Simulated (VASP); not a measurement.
# TiClO: structure and properties in VASP, part 2 of 6

What structure and properties does rev-vdW-DF2 give TiClO, and how near are they to the measured ones? The start is a cell from a database of measured crystal structures.

VASP 6.6.1; rev-vdW-DF2, no spin polarisation; plane waves and PAW (Ti_sv, Cl, O).

Still holding for the runs below: This run has no spin polarisation, although Ti can carry a moment. The k-mesh is coarse for a metal.

So far. Step 2 (Relaxing cell and atoms (rev-vdW-DF2)): It ends with a largest force of 0.010 eV/Å and a pressure of -0.03 GPa. The volume lies -5.4 % from that of the database's start, which holds the thermal and zero-point expansion of its experiment.

The database entry behind the starting cell differs from later determinations by our own check (old inner coordinates), so it need not match the best structure at ambient conditions.

**3. Second relaxation**

A relaxation keeps the plane waves of the cell it began with, so it is repeated from the new cell, on a basis made for it.

INCAR reads:

```
SYSTEM = TiClO
PREC = Accurate
ENCUT = 520
EDIFF = 1E-06
NELM = 100
ISMEAR = 0
SIGMA = 0.05
LREAL = .FALSE.
ALGO = Normal
GGA = MK
AGGAC = 0
LUSE_VDW = .TRUE.
PARAM1 = 0.1234
PARAM2 = 0.711357
ZAB_VDW = -1.8867
LASPH = .TRUE.
NBANDS = 31
LORBIT = 11
LWAVE = .FALSE.
LCHARG = .FALSE.
KPAR = 4
IBRION = 2
NSW = 60
ISIF = 3
EDIFFG = -0.01
```

POSCAR reads:

```
TiClO
1.0
    3.2525824216      0.0000000000      0.0000000000
    0.0000000000      3.9985872226      0.0000000000
    0.0000000000      0.0000000000      7.4815555595
Ti Cl O
2 2 2
Direct
    0.0000000000      0.5000000000      0.0909541037
    0.5000000000      0.0000000000      0.9090458963
    0.5000000000      0.5000000000      0.3297084860
    0.0000000000      0.0000000000      0.6702915140
    0.5000000000      0.5000000000      0.9198610333
    0.0000000000      0.0000000000      0.0801389667
```

KPOINTS reads:

```
Automatic mesh
0
Gamma
7 6 3
0 0 0
```

The projector-augmented-wave data sets are Ti_sv, Cl and O (PBE family, release 64).

Command:

```console
$ mpirun -np 4 vasp_std
```

Log:

```text
[banner, memory and clock lines left out]
running    4 mpi-ranks, on    1 nodes
 distrk:  each k-point on    1 cores,    4 groups
 distr:  one band on    1 cores,    1 groups

 POSCAR found type information on POSCAR TiClO
 POSCAR found :  3 types and       6 ions
 [... a notice as in an earlier step ...]

 [... a notice as in an earlier step ...]

 LDA part: xc-table for (Slater+PW92), standard interpolation
 POSCAR, INCAR and KPOINTS ok, starting setup
 FFT: planning ... GRIDC
 FFT: planning ... GRID_SOFT
 FFT: planning ... GRID
 WAVECAR not read
 entering main loop
       N       E                     dE             d eps       ncg     rms          rms(c)
DAV:   1     0.664459670429E+03    0.66446E+03   -0.25099E+04  1984   0.175E+03
DAV:   2     0.612399735336E+02   -0.60322E+03   -0.58079E+03  2132   0.515E+02
DAV:   3    -0.350996386189E+02   -0.96340E+02   -0.94700E+02  3142   0.184E+02
DAV:   4    -0.414503676079E+02   -0.63507E+01   -0.62829E+01  2998   0.449E+01
DAV:   5    -0.418369516494E+02   -0.38658E+00   -0.38569E+00  2809   0.869E+00    0.233E+01
DAV:   6    -0.331552311417E+02    0.86817E+01   -0.56370E+01  2657   0.629E+01    0.909E+00
DAV:   7    -0.329322574810E+02    0.22297E+00   -0.75212E+00  2788   0.203E+01    0.619E+00
DAV:   8    -0.329044120378E+02    0.27845E-01   -0.12659E+00  2583   0.976E+00    0.173E+00
DAV:   9    -0.328627873946E+02    0.41625E-01   -0.23858E-01  2816   0.466E+00    0.813E-01
DAV:  10    -0.328639402446E+02   -0.11528E-02   -0.18982E-02  2791   0.111E+00    0.264E-01
DAV:  11    -0.328641318219E+02   -0.19158E-03   -0.21685E-03  2575   0.359E-01    0.100E-01
DAV:  12    -0.328640916309E+02    0.40191E-04   -0.59460E-04  2896   0.213E-01    0.244E-02
DAV:  13    -0.328640936029E+02   -0.19720E-05   -0.75987E-05  3028   0.784E-02    0.228E-02
DAV:  14    -0.328640917160E+02    0.18869E-05   -0.10890E-05  2408   0.235E-02    0.943E-03
DAV:  15    -0.328640916291E+02    0.86902E-07   -0.41582E-06  1995   0.153E-02
   1 F= -.32864092E+02 E0= -.32862472E+02  d E =-.328641E+02
 curvature:   0.00 expect dE= 0.000E+00 dE for cont linesearch  0.000E+00
 trial: gam= 0.00000 g(F)=  0.171E-04 g(S)=  0.402E-04 ort = 0.000E+00 (trialstep = 0.100E+01)
 search vector abs. value=  0.573E-04
 reached required accuracy - stopping structural energy minimisation
```

Run time: 96 s. Hardware: 4 MPI ranks of Intel Xeon Platinum 8488C (Sapphire Rapids), shared host; peak memory 1.9 GiB; 6.3 min of CPU time.

Parts of OUTCAR (step 3):

```text
  LATTYP: Found a simple orthorhombic cell.
 ALAT       =     3.2525824216
 B/A-ratio  =     1.2293576932
 C/A-ratio  =     2.3001893848

 Found     32 irreducible k-points:

   dimension x,y,z NGX =    24 NGY =   30 NGZ =   56
   dimension x,y,z NGXF=    48 NGYF=   60 NGZF=  112

   ENCUT  =  520.0 eV  38.22 Ry    6.18 a.u.   6.05  7.43 13.91*2*pi/ulx,y,z

   NELECT =      50.0000    total number of electrons

 E-fermi :   5.1123

 k-point     1 :       0.0000    0.0000    0.0000
  band No.  band energies     occupation
    ...
     22       1.9519      2.00000
     23       1.9662      2.00000
     24       2.3421      2.00000
     25       4.4199      2.00000
     26       4.7510      2.00000
     27       5.6280      0.00000
     28       5.7922      0.00000
     29       6.1457      0.00000
     30       6.5320      0.00000
     31       7.0580      0.00000

 k-point     2 :       0.1429    0.0000    0.0000
  band No.  band energies     occupation
    ...
     22       1.5959      2.00000
     23       1.7769      2.00000
     24       1.8789      2.00000
     25       4.4650      2.00000
     26       5.1335      0.54843
     27       5.3732      0.00000
     28       6.0146      0.00000
     29       6.2050      0.00000
     30       6.5944      0.00000
     31       7.1219      0.00000

Total vdW correction in eV:      8.2182243

  Total       -0.0250735      0.0569687     -0.0335576      0.0000000      0.0000000      0.0000000
  in kB       -0.4128561      0.9380377     -0.5525535      0.0000000      0.0000000      0.0000000
  external PRESSURE =      -0.0091240 kB  Pullay stress =       0.0000000 kB

 POSITION                                       TOTAL-FORCE (eV/Angst)
 -----------------------------------------------------------------------------------
      0.00000      1.99929      0.68048         0.000000      0.000000      0.003864
      1.62629      0.00000      6.80108         0.000000      0.000000     -0.003864
      1.62629      1.99929      2.46673         0.000000      0.000000      0.009796
      0.00000      0.00000      5.01482         0.000000      0.000000     -0.009796
      1.62629      1.99929      6.88199         0.000000      0.000000     -0.008155
      0.00000      0.00000      0.59956         0.000000      0.000000      0.008155
 -----------------------------------------------------------------------------------
    total drift:                                0.000000     -0.000000      0.000000

  FREE ENERGIE OF THE ION-ELECTRON SYSTEM (eV)
  ---------------------------------------------------
  free  energy   TOTEN  =       -32.8640916291 eV

  energy  without entropy=      -32.8608514124  energy(sigma->0) =      -32.86247152

Total vdW correction in eV:      8.2182007

 total charge
# of ion       s       p       d       tot
------------------------------------------
    1        2.174   6.198   1.896  10.268
    2        2.174   6.198   1.896  10.268
    3        1.611   3.525   0.000   5.136
    4        1.611   3.525   0.000   5.136
    5        1.561   3.482   0.000   5.044
    6        1.561   3.482   0.000   5.044
--------------------------------------------------
tot         10.693  26.410   3.793  40.896

[... 6 parts as in an earlier step ...]

[... 6 further parts left out ...]
```

Little changed from the start: no atom moved by 0.005 Å and no cell edge by 0.1 %.

This step gave:

```yaml
free_energy_toten: -32.86 eV
energy_at_zero_smearing: -32.86 eV
pressure: -9.12e-4 GPa
scf_cycles_over_all_ionic_steps: 15
```

It ends with a largest force of 0.010 eV/Å and a pressure of 0.00 GPa. The volume moved by under 0.01 %: the run met its threshold at the first step.

**4. Density, ELF and potential (rev-vdW-DF2)**

The relaxed cell gets a fresh self-consistent run, on a basis set for its own volume, to fix the density and to check the remaining stress.

Changes to INCAR since step 3:

```diff
@@ -19,7 +19,5 @@
 LWAVE = .FALSE.
-LCHARG = .FALSE.
-KPAR = 4
-IBRION = 2
-NSW = 60
-ISIF = 3
-EDIFFG = -0.01
+LCHARG = .TRUE.
+ISIF = 2
+LELF = .TRUE.
+LVHAR = .TRUE.
```

POSCAR is that of step 3.

KPOINTS is that of step 3.

Command:

```console
$ mpirun -np 4 vasp_std
```

Log:

```text
[banner, memory and clock lines left out]
running    4 mpi-ranks, on    1 nodes
 distrk:  each k-point on    4 cores,    1 groups
 distr:  one band on    1 cores,    4 groups

 POSCAR found type information on POSCAR TiClO
 POSCAR found :  3 types and       6 ions
 [... a notice as in an earlier step ...]

 [... a notice as in an earlier step ...]

 LDA part: xc-table for (Slater+PW92), standard interpolation
|                                                                             |
|           W    W    AA    RRRRR   N    N  II  N    N   GGGG   !!!           |
|           W    W   A  A   R    R  NN   N  II  NN   N  G    G  !!!           |
|           W    W  A    A  R    R  N N  N  II  N N  N  G       !!!           |
|           W WW W  AAAAAA  RRRRR   N  N N  II  N  N N  G  GGG   !            |
|           WW  WW  A    A  R   R   N   NN  II  N   NN  G    G                |
|           W    W  A    A  R    R  N    N  II  N    N   GGGG   !!!           |
|                                                                             |
|     The number of bands has been changed from the values supplied in [...]  |
|     The orbitals not found in the WAVECAR file will be initialized with     |
|     random numbers, which is usually adequate. For correlated               |
|     calculations, however, you should redo the groundstate calculation.     |
|     I found NBANDS = 31. Now, NBANDS = 32.                                  |
|                                                                             |

 POSCAR, INCAR and KPOINTS ok, starting setup
 FFT: planning ... GRIDC
 FFT: planning ... GRID_SOFT
 FFT: planning ... GRID
 WAVECAR not read
 entering main loop
       N       E                     dE             d eps       ncg     rms          rms(c)
DAV:   1     0.654973298315E+03    0.65497E+03   -0.25119E+04  2048   0.169E+03
DAV:   2     0.538352954395E+02   -0.60114E+03   -0.57402E+03  2248   0.500E+02
DAV:   3    -0.354477880041E+02   -0.89283E+02   -0.87819E+02  3144   0.178E+02
DAV:   4    -0.414747314076E+02   -0.60269E+01   -0.59923E+01  3168   0.422E+01
DAV:   5    -0.418380701204E+02   -0.36334E+00   -0.36325E+00  2816   0.797E+00    0.233E+01
DAV:   6    -0.331405336276E+02    0.86975E+01   -0.51468E+01  2792   0.609E+01    0.886E+00
DAV:   7    -0.329392087970E+02    0.20132E+00   -0.72489E+00  2800   0.203E+01    0.640E+00
DAV:   8    -0.329131324643E+02    0.26076E-01   -0.13058E+00  2600   0.101E+01    0.190E+00
DAV:   9    -0.328635718949E+02    0.49561E-01   -0.22981E-01  2896   0.480E+00    0.775E-01
DAV:  10    -0.328638901301E+02   -0.31824E-03   -0.24151E-02  2896   0.122E+00    0.307E-01
DAV:  11    -0.328642213498E+02   -0.33122E-03   -0.30022E-03  2728   0.428E-01    0.144E-01
DAV:  12    -0.328640817851E+02    0.13956E-03   -0.69921E-04  2672   0.245E-01    0.306E-02
DAV:  13    -0.328640949048E+02   -0.13120E-04   -0.85004E-05  3232   0.783E-02    0.274E-02
DAV:  14    -0.328640917567E+02    0.31481E-05   -0.15136E-05  2480   0.274E-02    0.113E-02
DAV:  15    -0.328640917725E+02   -0.15753E-07   -0.36434E-06  1944   0.133E-02
   1 F= -.32864092E+02 E0= -.32862472E+02  d E =-.324015E-02
```

The job ended after 54 s (4 MPI ranks; peak memory 1.1 GiB; 3.6 min of CPU time).

OUTCAR, selected parts (step 4):

```text
 Found     32 irreducible k-points:

   k-points           NKPTS =     32   k-points in BZ     NKDIM =     32   number of bands    NBANDS=     32

   NELECT =      50.0000    total number of electrons

 E-fermi :   5.1124

 k-point     1 :       0.0000    0.0000    0.0000
  band No.  band energies     occupation
    ...
     22       1.9519      2.00000
     23       1.9662      2.00000
     24       2.3421      2.00000
     25       4.4200      2.00000
     26       4.7511      2.00000
     27       5.6281      0.00000
     28       5.7923      0.00000
     29       6.1458      0.00000
     30       6.5321      0.00000
     31       7.0581      0.00000
    ...

 k-point     2 :       0.1429    0.0000    0.0000
  band No.  band energies     occupation
    ...
     22       1.5959      2.00000
     23       1.7769      2.00000
     24       1.8789      2.00000
     25       4.4650      2.00000
     26       5.1336      0.54833
     27       5.3733      0.00000
     28       6.0147      0.00000
     29       6.2050      0.00000
     30       6.5945      0.00000
     31       7.1220      0.00000
    ...

Total vdW correction in eV:      8.2182031

  Total       -0.0267383      0.0559760     -0.0365568      0.0000000      0.0000000      0.0000000
  in kB       -0.4402682      0.9216909     -0.6019376      0.0000000      0.0000000      0.0000000
  external PRESSURE =      -0.0401717 kB  Pullay stress =       0.0000000 kB

 POSITION                                       TOTAL-FORCE (eV/Angst)
 -----------------------------------------------------------------------------------
      0.00000      1.99929      0.68048         0.000000      0.000000      0.003961
      1.62629      0.00000      6.80108         0.000000      0.000000     -0.003961
      1.62629      1.99929      2.46673         0.000000      0.000000      0.010138
      0.00000      0.00000      5.01482         0.000000      0.000000     -0.010138
      1.62629      1.99929      6.88199         0.000000      0.000000     -0.008453
      0.00000      0.00000      0.59956         0.000000      0.000000      0.008453
 -----------------------------------------------------------------------------------
    total drift:                                0.000000     -0.000000      0.000000

  FREE ENERGIE OF THE ION-ELECTRON SYSTEM (eV)
  ---------------------------------------------------
  free  energy   TOTEN  =       -32.8640917725 eV

  energy  without entropy=      -32.8608516190  energy(sigma->0) =      -32.86247170

Total vdW correction in eV:      8.2181777

[... 9 parts as in an earlier step ...]

[... 5 further parts left out ...]
```

This step gave:

```yaml
scf_cycles: 15
bands: 32
pressure: -0.004017 GPa
```

Valence electrons inside each PAW sphere by angular momentum. Sphere charges, by row:

```
atom  s (e)  p (e)  d (e)  tot (e)
 Ti1  2.174  6.198  1.896    10.27
 Ti2  2.174  6.198  1.896    10.27
 Cl3  1.611  3.525      0    5.136
 Cl4  1.611  3.525      0    5.136
  O5  1.561  3.482      0    5.044
  O6  1.561  3.482      0    5.044
```

ELF in the ac plane at fractional y = 0.000, with atoms of Ti and Cl and O within 0.2 Å of it. It is the smooth field of the valence electrons, not physical close to the nuclei.

Values, 24 rows by 14 columns, each cell a mean:
```
0.64 0.57 0.34 0.16 0.24 0.52 0.74 0.80 0.72 0.45 0.21 0.18 0.39 0.59
0.27 0.21 0.11 0.14 0.37 0.74 0.92 0.95 0.91 0.67 0.31 0.12 0.12 0.23
0.16 0.12 0.08 0.13 0.36 0.72 0.90 0.94 0.89 0.65 0.31 0.11 0.08 0.13
0.48 0.41 0.26 0.15 0.23 0.44 0.61 0.67 0.59 0.39 0.20 0.16 0.29 0.43
0.77 0.76 0.66 0.43 0.21 0.19 0.24 0.26 0.23 0.18 0.25 0.48 0.69 0.76
0.80 0.82 0.85 0.81 0.60 0.27 0.11 0.08 0.12 0.33 0.65 0.82 0.85 0.82
0.56 0.69 0.83 0.86 0.80 0.52 0.20 0.10 0.23 0.60 0.82 0.86 0.81 0.66
0.28 0.52 0.77 0.86 0.82 0.59 0.23 0.10 0.27 0.67 0.83 0.85 0.75 0.46
0.61 0.72 0.83 0.86 0.79 0.53 0.18 0.07 0.21 0.62 0.81 0.86 0.82 0.69
0.87 0.88 0.87 0.84 0.72 0.41 0.11 0.04 0.14 0.50 0.76 0.85 0.88 0.88
0.87 0.86 0.82 0.73 0.54 0.22 0.05 0.02 0.06 0.29 0.58 0.75 0.83 0.87
0.75 0.72 0.63 0.47 0.24 0.07 0.02 0.01 0.02 0.10 0.28 0.50 0.65 0.73
0.34 0.29 0.19 0.09 0.03 0.01 0.01 0.01 0.01 0.01 0.04 0.10 0.20 0.30
0.06 0.04 0.03 0.01 0.01 0.01 0.01 0.01 0.01 0.01 0.01 0.01 0.03 0.05
0.00 0.00 0.00 0.01 0.01 0.01 0.01 0.01 0.01 0.01 0.01 0.01 0.00 0.00
0.00 0.00 0.00 0.01 0.01 0.01 0.01 0.02 0.01 0.01 0.01 0.01 0.00 0.00
0.02 0.02 0.01 0.01 0.01 0.01 0.01 0.01 0.01 0.01 0.01 0.01 0.01 0.02
0.21 0.17 0.10 0.04 0.02 0.01 0.01 0.01 0.01 0.01 0.02 0.05 0.11 0.18
0.57 0.52 0.38 0.21 0.08 0.02 0.01 0.01 0.01 0.03 0.10 0.24 0.41 0.53
0.82 0.79 0.72 0.55 0.29 0.09 0.03 0.02 0.03 0.12 0.34 0.58 0.74 0.80
0.75 0.79 0.81 0.73 0.51 0.20 0.06 0.03 0.06 0.26 0.56 0.75 0.81 0.78
0.42 0.61 0.79 0.79 0.58 0.22 0.06 0.04 0.07 0.29 0.63 0.80 0.77 0.58
0.52 0.67 0.80 0.73 0.39 0.12 0.09 0.10 0.09 0.16 0.46 0.75 0.79 0.64
0.77 0.79 0.74 0.46 0.19 0.19 0.30 0.34 0.28 0.18 0.22 0.52 0.76 0.79
```
Columns run along a (3.3 Å), rows up along c (7.5 Å). Atoms in or near the plane, at fractional coordinates: Ti at (0.50, 0.91), Cl at (0.00, 0.67), O at (0.00, 0.08).

Valence density in the ac plane at fractional y = 0.000, with atoms of Ti and Cl and O within 0.2 Å of it. It is the smooth field of the valence electrons, not physical close to the nuclei.

Ten steps, logarithmic in the rise over the least value, from '0' (0 e/Å³) to '9' (13 e/Å³), each cell a mean:
```
33333468888643333
22223579999753222
11123579999753211
22223467777643222
43333334444333333
55544322222234455
55554321111234555
13555321111235553
45554321111234555
55543211001123455
44322100000012234
22111000000001112
00000000000000000
00000000000000000
00000000000000000
00000000000000000
00000000000000000
00000000000000000
22110000000000112
54432100000012344
77643210000123467
88764211111124678
88754322222234578
66543334554333456
```
Columns run along a (3.3 Å), rows up along c (7.5 Å). Atoms in or near the plane, at fractional coordinates: Ti at (0.50, 0.91), Cl at (0.00, 0.67), O at (0.00, 0.08).

Electrostatic potential energy in the ac plane at fractional y = 0.000, with atoms of Ti and Cl and O within 0.2 Å of it. With pseudopotentials it is smooth inside the atoms' cores, unlike the true potential.

Values in eV, 24 rows by 14 columns, each cell a mean:
```
 -2  -3  -4 -11 -29 -47 -57 -60 -56 -44 -25 -10  -4  -2
 -1  -2  -5 -17 -39 -58 -66 -68 -66 -54 -35 -15  -4  -2
  0  -2  -5 -16 -37 -56 -65 -67 -64 -53 -33 -14  -4  -1
 -1  -2  -3  -9 -24 -41 -50 -53 -50 -37 -20  -8  -3  -1
 -6  -5  -4  -5  -8 -17 -25 -27 -24 -15  -7  -5  -4  -5
-46 -38 -21  -8  -4  -3  -4  -5  -4  -3  -4  -9 -24 -40
-73 -70 -53 -21  -4  -1   0   0   0  -1  -6 -26 -57 -71
-74 -74 -66 -33  -6   0   2   2   2   0  -9 -40 -69 -74
-74 -72 -58 -25  -4   1   3   3   3   1  -6 -30 -62 -73
-55 -45 -25  -7   0   3   4   4   4   2  -1 -10 -29 -48
 -9  -6  -2   1   3   4   5   5   5   4   3   0  -3  -7
  2   2   3   4   4   5   5   5   5   5   4   4   3   2
  4   4   5   5   5   5   5   5   5   5   5   5   5   4
  5   5   5   5   5   5   5   5   5   5   5   5   5   5
  5   5   5   5   5   5   5   5   5   5   5   5   5   5
  5   5   5   5   5   5   5   5   5   5   5   5   5   5
  5   5   5   5   5   5   5   5   5   5   5   5   5   5
  5   5   5   5   5   5   5   5   5   5   5   5   5   5
  3   3   4   4   4   4   4   4   4   4   4   4   4   3
 -8  -4   0   2   3   3   3   3   3   3   3   2   0  -5
-45 -36 -16  -2   2   2   2   2   2   2   1  -3 -20 -39
-49 -53 -35  -8  -1   0  -1  -1  -1   0  -1 -11 -41 -53
-53 -50 -29  -8  -4  -6  -9 -10  -8  -5  -4 -10 -34 -52
-31 -23 -10  -6 -11 -22 -30 -33 -30 -19  -9  -6 -12 -25
```
Columns run along a (3.3 Å; values clipped at the 3rd and 97th percentile), rows up along c (7.5 Å). Atoms in or near the plane, at fractional coordinates: Ti at (0.50, 0.91), Cl at (0.00, 0.67), O at (0.00, 0.08).

In this run the pressure is 0.00 GPa, small enough to go on.

**Rerun: an open shell run without spin**

The ground-state single point in step 4, like the other runs here, doesn't set ISPIN = 2, so both spins are forced to be alike. But each Ti is trivalent here and keeps one d electron. Without moments those electrons fill bands in part here, and the cell comes out metallic. VASP doesn't warn of that.

Below, "first run" is the ground-state single point in step 4. The reruns are single points on the same cell, with spin, from two arrangements of starting moments. Changes from the first run's INCAR to the last run's:

```diff
-NELM = 100
+NELM = 400
-NBANDS = 31
+NBANDS = 40
-LELF = .TRUE.
+ISPIN = 2
+LMAXMIX = 4
+MAGMOM = 1 1 0 0 0 0
```

Started by `mpirun -np 4 vasp_std`, the last run ends with:

```text
DAV:  17    -0.328640905894E+02   -0.15861E-05   -0.11145E-06  4088   0.691E-03    0.450E-03
DAV:  18    -0.328640916363E+02   -0.10470E-05   -0.19602E-06  4632   0.885E-03    0.266E-03
DAV:  19    -0.328640918044E+02   -0.16801E-06   -0.36426E-07  3104   0.457E-03
   1 F= -.32864092E+02 E0= -.32862472E+02  d E =-.324046E-02  mag=     0.0003
```

The runs side by side:

| run | ISPIN | energy less the first run's (meV/Ti) | largest moment on Ti (μB) | gap (eV) | wall time |
| --- | --- | --- | --- | --- | --- |
| first run | 1 | 0 | 0.00 | none | 54 s on 4 ranks |
| the same again | 1 | 0 | 0.00 | none | 53 s on 4 ranks |
| antiparallel start | 2 | 0 | 0.00 | none | 1.8 min on 4 ranks |
| parallel start | 2 | 0 | 0.00 | none | 2.3 min on 4 ranks |

The first run was on 4 MPI ranks of Intel Xeon Platinum 8488C (Sapphire Rapids), shared host. The later ones used another build of VASP 6.6.1, on AMD EPYC (Zen 3, Zen 4 and Zen 5) in virtual machines on shared hosts, so their times compare only roughly.

The moments die out from both starts, so with this functional and cell, spin alone changes nothing. The lowest state still has no gap, as is common for a semilocal functional, which spreads d electrons too much. So both starts were also run with a picked Hubbard U of 3 eV on Ti 3d (3.7 min on 4 ranks, 2 runs). The parallel start then ends lowest, with 0.16 μB on Ti and still no gap. The real compound is a Mott insulator, so none of these runs, nor the metal above, describes its electronic state. Only these two arrangements were tried, and the structure wasn't relaxed with spin. All other results above describe the state without moments.

[end of part 2 of 6]

[Lines on the potential files, build, host, timing and source positions are cut from VASP's logs without a mark.]

[Logs are printed without paths, hosts, clocks, repeated set-up lines and the standing remarks that a program may print on its own settings, such as how far it seeks lower states.]

[Hosts, paths, dates, database ids (printed as entryN), source tags and the programs' standing remarks are cut or masked in the printed files.]

[In band tables of VASP the shares of atoms and orbitals are scaled to a sum of 1 inside the atoms' spheres.]
